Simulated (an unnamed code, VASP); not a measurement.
# SnS2 in two plane-wave programs, part 2 of 2

Wanted: the spread between two codes on one cell, functional and k mesh. The cell is taken from a series of runs on this material, whose earlier steps may have relaxed, scaled, displaced or heated it; both programs get it as it stands. Other levels of theory on this material are compared in a session of their own.

VASP 6.6.1 and the unnamed code.

So far: The starting structure; VASP: zone-centre phonons, PBE.

**3. The unnamed code: zone-centre phonons, PBE**

Level of this step: the unnamed code beside VASP: Kohn-Sham DFT, plane waves, PBE (unnamed code).

The unnamed code runs on its PAW soft_1 files.

The same cell, functional and mesh now go to the unnamed code, which takes its cutoff from its data sets.

input.yaml

```yaml
crystal:
  lattice:
    - [3.506243035, 0.0, 0.0]
    - [-1.7531215175, 3.0364955402, 0.0]
    - [0.0, 0.0, 30.0]
  atoms:
    - { symbol: Sn, position: [0.3333333333, 0.6666666667, 0.3333333333] }
    - { symbol: S, position: [0.6666666667, 0.3333333333, 0.3875945044] }
    - { symbol: S, position: [0.6666666667, 0.3333333333, 0.2790721623] }
  periodic: [true, true, false]
kpoints:
  mp_grid: { grid: [9, 9, 1] }
hamiltonian:
  xc: pbe
  pseudopotentials: { kind: paw, paw: { folder: soft_1 } }
scf:
  occupations: { method: fixed }
output:
  eigenvalues: true
phonons:
  method: dfpt
```

Command:

```bash
$ dft run input.yaml --threads 4 --pin off --max-ram 16384MiB --backend cpu --events-out ev --progress --plain --runs-dir out
```

Numbers of over 12 decimals in the logs are rounded to 6 here.

The program printed:

```text
Engine: dft, aarch64-unknown-linux-gnu
Pseudopotentials: kind: paw
Pseudopotential: Sn, paw, valence charge 14, recommended cutoff 420 eV (normal), soft_1/Sn.paw
Pseudopotential: S, paw, valence charge 6, recommended cutoff 420 eV (normal), soft_1/S.paw
Functional definition: PBE
  parameter kappa = 0.804
  parameter beta = 0.066725
  exchange = pbe_x(kappa = kappa, mu = beta*pi^2/3)
  correlation = pbe_c(beta = beta)
Crystal: 3 atoms, lattice volume = 319.401 Å³
Basis set: ecut = 420 eV, 6215 PW (Γ), exchange–correlation on 48×48×432 points (8 copies of the dense FFT grid, shifted against one another)
Bands: 17, of which v1, the nominal top of the filled ones, is band 13 counted from 1 (12 counted from 0)
Symmetry: 12 space group operations
k-points: 25 of 81 (irreducible under 2 space group operations, time reversal used)
Non-local potential: Sn, projectors of the file, l = 0: 2, l = 1: 2, l = 2: 2, l = 3: 1
Non-local potential: S, projectors of the file, l = 0: 2, l = 1: 2, l = 2: 1
PAW form: soft (Blöchl's): semilocal exchange-correlation on the pseudo side does not see the compensation charge
PAW one-centre angular grid: Sn, 590 points (default); XC on 64 Gauss nodes
PAW one-centre angular grid: S, 110 points (default); XC on 64 Gauss nodes
Initial density: superposition of atomic densities (neutral atoms: chi_scale 0, normalization atom)
Initial wavefunctions: pseudopotential atomic-orbital guess
Functional: x = pbe(κ = 0.804, μ = 0.219515), c = pbe(β = 0.066725)
SCF iter   1: F=—  HF=-7829.259173 eV  |F-HF|=—  |Δ(HF+E_count)|=         —  Δρ=1.93e-2  dr2=2.14e0  ethr=3.10e-3  ⟨swp⟩=8.6  Hψ=2844  notcnv=0  defer=49
preconditioner: auto → none  [insulator: Δε(μ)=1.317 eV  Ē_g=15.391 eV  n_scr=16 (ndim 8)  ℏωp=10.6 eV  f_vac=0.757  ε∞_Penn≈1.5]
SCF iter   2: F=—  HF=-7828.799050 eV  |F-HF|=—  |Δ(HF+E_count)|=   4.60e-1  Δρ=9.92e-3  dr2=7.76e-1  ethr=3.10e-3  ⟨swp⟩=5.1  Hψ=1446  notcnv=0  defer=50
SCF iter   3: F=—  HF=-7828.639059 eV  |F-HF|=—  |Δ(HF+E_count)|=   1.60e-1  Δρ=4.95e-3  dr2=1.04e-1  ethr=2.99e-3  ⟨swp⟩=4.0  Hψ=957  notcnv=0  defer=50
SCF iter   4: F=—  HF=-7828.624641 eV  |F-HF|=—  |Δ(HF+E_count)|=   1.44e-2  Δρ=2.14e-3  dr2=9.93e-3  ethr=4.00e-4  ⟨swp⟩=3.6  Hψ=879  notcnv=0  defer=50
SCF iter   5: F=—  HF=-7828.624655 eV  |F-HF|=—  |Δ(HF+E_count)|=   1.37e-5  Δρ=3.46e-4  dr2=2.63e-4  ethr=3.82e-5  ⟨swp⟩=3.8  Hψ=797  notcnv=0  defer=50
SCF iter   6: F=—  HF=-7828.624715 eV  |F-HF|=—  |Δ(HF+E_count)|=   6.08e-5  Δρ=5.73e-5  dr2=6.25e-6  ethr=1.01e-6  ⟨swp⟩=3.5  Hψ=1001  notcnv=0  defer=50
SCF iter   7: F=—  HF=-7828.624720 eV  |F-HF|=—  |Δ(HF+E_count)|=   4.25e-6  Δρ=1.10e-5  dr2=3.44e-7  ethr=2.40e-8  ⟨swp⟩=3.7  Hψ=1073  notcnv=0  defer=50
SCF iter   8: F=—  HF=-7828.624766 eV  |F-HF|=—  |Δ(HF+E_count)|=   4.58e-5  Δρ=2.30e-6  dr2=1.98e-8  ethr=1.32e-9  ⟨swp⟩=3.2  Hψ=976  notcnv=0  defer=49
SCF iter   9: F=—  HF=-7828.624766 eV  |F-HF|=—  |Δ(HF+E_count)|=   2.42e-9  Δρ=4.39e-7  dr2=3.50e-10  ethr=7.60e-11  ⟨swp⟩=4.2  Hψ=1036  notcnv=0  defer=49
SCF iter  10: F=-7828.624766 eV  HF=-7828.624766 eV  |F-HF|=6.37e-12  |Δ(HF+E_count)|=  9.37e-11  Δρ=6.08e-8  dr2=1.80e-11  ethr=1.00e-12  ⟨swp⟩=23.3  Hψ=5835  notcnv=0
SCF 1 converged in 10 iterations: F = -7828.624766 eV  dr2 = 1.80e-11
  greatest PAW one-centre occupation: 0.993 electrons in one spin orbital (limit 2), on the Sn atom at site 0 (counted from 0), in its partial waves of l = 2
DFPT response loops at Γ: preconditioner auto → none (the input reference at scf.mixing.eps_inf says where Resta's filter doesn't serve); β = 0.50; Broyden in place of MSR1
SCF converged after 10 iterations
Free energy (F): -7828.624766 eV
Harris-Foulkes:  -7828.624766 eV  (|F-HF|=6.37e-12)
Internal energy: -7828.624766 eV  (E = F + TS)
E sigma→0 (E₀):  -7828.624766 eV
Fermi energy:    -6.160452 eV
--- Per-component energies (eV) ---
  E_band       = -460.629589
  E_kinetic    = 379.864394
  E_local      = -36276.940251  (includes V_loc(G=0)·N_el)
  E_nonlocal   = 214.583675
  E_hartree    = 17906.169815
  E_xc         = -302.413864
  E_vxc        = -244.169882  (∫ρ·V_xc dr)
  E_paw        = -5588.973803  (= ΣΔE_a)
  E_vpaw       = -346.307174  (= ΣTr[D̂ρ^β])
  E_aug_tail   = 0.000297  (compensation charges beyond the density's cutoff)
  E_ewald      = 15839.084970
  E_smearing   = -0.000000  (= −TS)
  E_closure    = -0.000000  (closes the sum)
  Σ components = -7828.624766   (vs F -7828.624766, Δ=0.00e0)
--- Band table (eV; the first three rows and the last of 25) ---
  k-point 0: bands = [... 9 lower, -6.8755, -6.8755, -6.1605, -6.1605, -4.8403, -1.2912, -0.8690, -0.8690]
  k-point 1: bands = [... 9 lower, -7.8863, -7.1228, -6.8168, -6.2565, -4.2508, -1.5377 (-1.5377°), -0.7229, -0.6142]
  k-point 2: bands = [... 9 lower, -8.4635, -7.6560, -7.4223, -6.4823, -4.1027, -2.4573, -0.2744, -0.2444]
  k-point 24: bands = [... 9 lower, -9.7678, -9.6950, -7.6877, -6.8877, -4.4069, -2.7252, -0.5074, 0.2294]
  ° read free of the cell's end (the report's vacuum.weakly_bound_levels)
--- Phonons (Γ-DFPT): 4 representative perturbations + reference, on 25 of 81 k-points (Σ response iterations 18) ---
  k mesh reduced under 2 symmetry operations, with k and −k counted as one. Each operation leaves every solved perturbation unchanged. A smaller set is not used because it would not reduce the number of displacements times k-points to solve
  ASR residual: 1.016e-4 → 0.000e0 eV/Å²; symmetrization residual: 7.761e-6 eV/Å²
  ASR residual per site (eV/Å²): 5.59e-5 1.02e-4 1.02e-4
  Γ frequencies (cm⁻¹): -96.05 -96.05 0.00 0.00 0.00 199.89 199.89 357.42 359.07
  non-analytic LO–TO correction: not included (Born effective charges unavailable; polar crystals: no LO–TO splitting at Γ)
```

Wall time 24 s (4 threads of Arm Neoverse V1, shared host); peak memory 0.94 GiB.

**4. Side by side**

Known differences besides the potentials themselves: fixed occupations in the unnamed code, narrow Gaussian smearing in VASP; the unnamed code cuts the interaction across the vacuum, VASP repeats the sheet with a dipole correction (LDIPOL); the cutoff is 420 eV in the unnamed code and 500 eV in VASP. Total energies have different zeros and are not compared.

The two programs side by side:

| quantity | unnamed code | VASP | difference |
| --- | --- | --- | --- |
| frequency 3 of the sorted lists (cm⁻¹) | 0.0 | -55.0 | +55.0 |

That frequency is where the two lists differ most. Here are all the zone-centre modes by rising frequency (cm⁻¹; imaginary ones negative). Three are rigid translations and should lie at zero:

| program | modes |
| --- | --- |
| unnamed code | -96.0, -96.0, 0.0, 0.0, 0.0, 199.9, 199.9, 357.4, 359.1 |
| VASP | -99.1, -99.1, -55.0, -0.3, -0.3, 198.6, 198.6, 357.2, 376.8 |

Not compared: the zone-centre modes one by one (VASP has an acoustic mode far from zero). Where the cell holds vacuum, a pressure given here is an average over it and none of the material.

**5. Summary of results**

| Item | Value |
| --- | --- |
| difference in frequency 3 of the sorted lists (zone-centre phonons, PBE) | 55 cm⁻¹ |

**Reading.** The difference in frequency 3 of the sorted lists is 55 cm⁻¹ (zone-centre phonons, PBE). What causes the difference of the zone-centre phonons, PBE pair stays open here. 4 further pairs of this series are not shown here. Such differences can come from data sets, numerical settings and the points named under the comparisons, not from the functional's error against experiment.

**A fault in the set-up: the dipole correction in a response run**

The run discussed here is shown in an earlier part, not in this one.

The input of VASP's phonon run of SnS2 at PBE combines linear response (IBRION = 8) with the dipole correction (LDIPOL). VASP doesn't warn of that, but in this version the combination can spoil the modes that move atoms along the normal. The modes show it: a free slab can be moved in any direction at no cost, so three of them must be zero, yet only two lie within 10 cm⁻¹ of zero.

The rerun leaves the dipole correction out. Changes to INCAR:

```diff
-LDIPOL = .TRUE.
-IDIPOL = 3
-DIPOL = 0.5 0.5 0.333
-LVHAR = .TRUE.
-KPAR = 2
+KPAR = 4
```

KPAR shares the k points among the ranks. Before and after:

| run | LDIPOL |
| --- | --- |
| first run | on |
| rerun | off |
| finite displacements | on |

The modes in cm⁻¹, with imaginary ones negative and each column sorted, so that a row need not be the same vibration throughout:

| no. | first run | rerun | finite displacements | unnamed code, unchanged |
| --- | --- | --- | --- | --- |
| 1 | -99.1 | -99.1 | -99.2 | -96.0 |
| 2 | -99.1 | -99.1 | -99.2 | -96.0 |
| 3 | -55.0 | -0.3 | -0.1 | 0.0 |
| 4 | -0.3 | -0.3 | -0.1 | 0.0 |
| 5 | -0.3 | -0.2 | -0.1 | 0.0 |
| 6 | 198.6 | 198.6 | 198.7 | 199.9 |
| 7 | 198.6 | 198.6 | 198.7 | 199.9 |
| 8 | 357.2 | 357.0 | 357.0 | 357.4 |
| 9 | 376.8 | 358.9 | 359.6 | 359.1 |

Finite displacements (IBRION = 6) are an independent check, and do work with the dipole correction. Row by row, the rerun and that check differ by at most 0.7 cm⁻¹. The first run was on 2 MPI ranks of Intel Xeon Platinum 8488C (Sapphire Rapids), shared host. The new runs used another build of VASP 6.6.1, on 4 MPI ranks of AMD EPYC (Zen 4) in a virtual machine, shared host.

Row by row, the first run and the rerun differ most at no. 3 (-55.0 against -0.3 cm⁻¹) and no. 9 (376.8 against 358.9 cm⁻¹). Row by row, the rerun and the unnamed code differ by at most 3.1 cm⁻¹. The new values replace the first ones. The other numbers above are still those of the first settings.

[Lines on the potential files, build, host, timing and source positions are cut from VASP's logs without a mark.]

[Logs are printed without paths, hosts, clocks, repeated set-up lines and the standing remarks that a program may print on its own settings, such as how far it seeks lower states.]

[Hosts, paths, dates, database ids (printed as entryN), source tags and the programs' standing remarks are cut or masked in the printed files.]

[VASP runs that did not converge can be left out without a line of their own.]
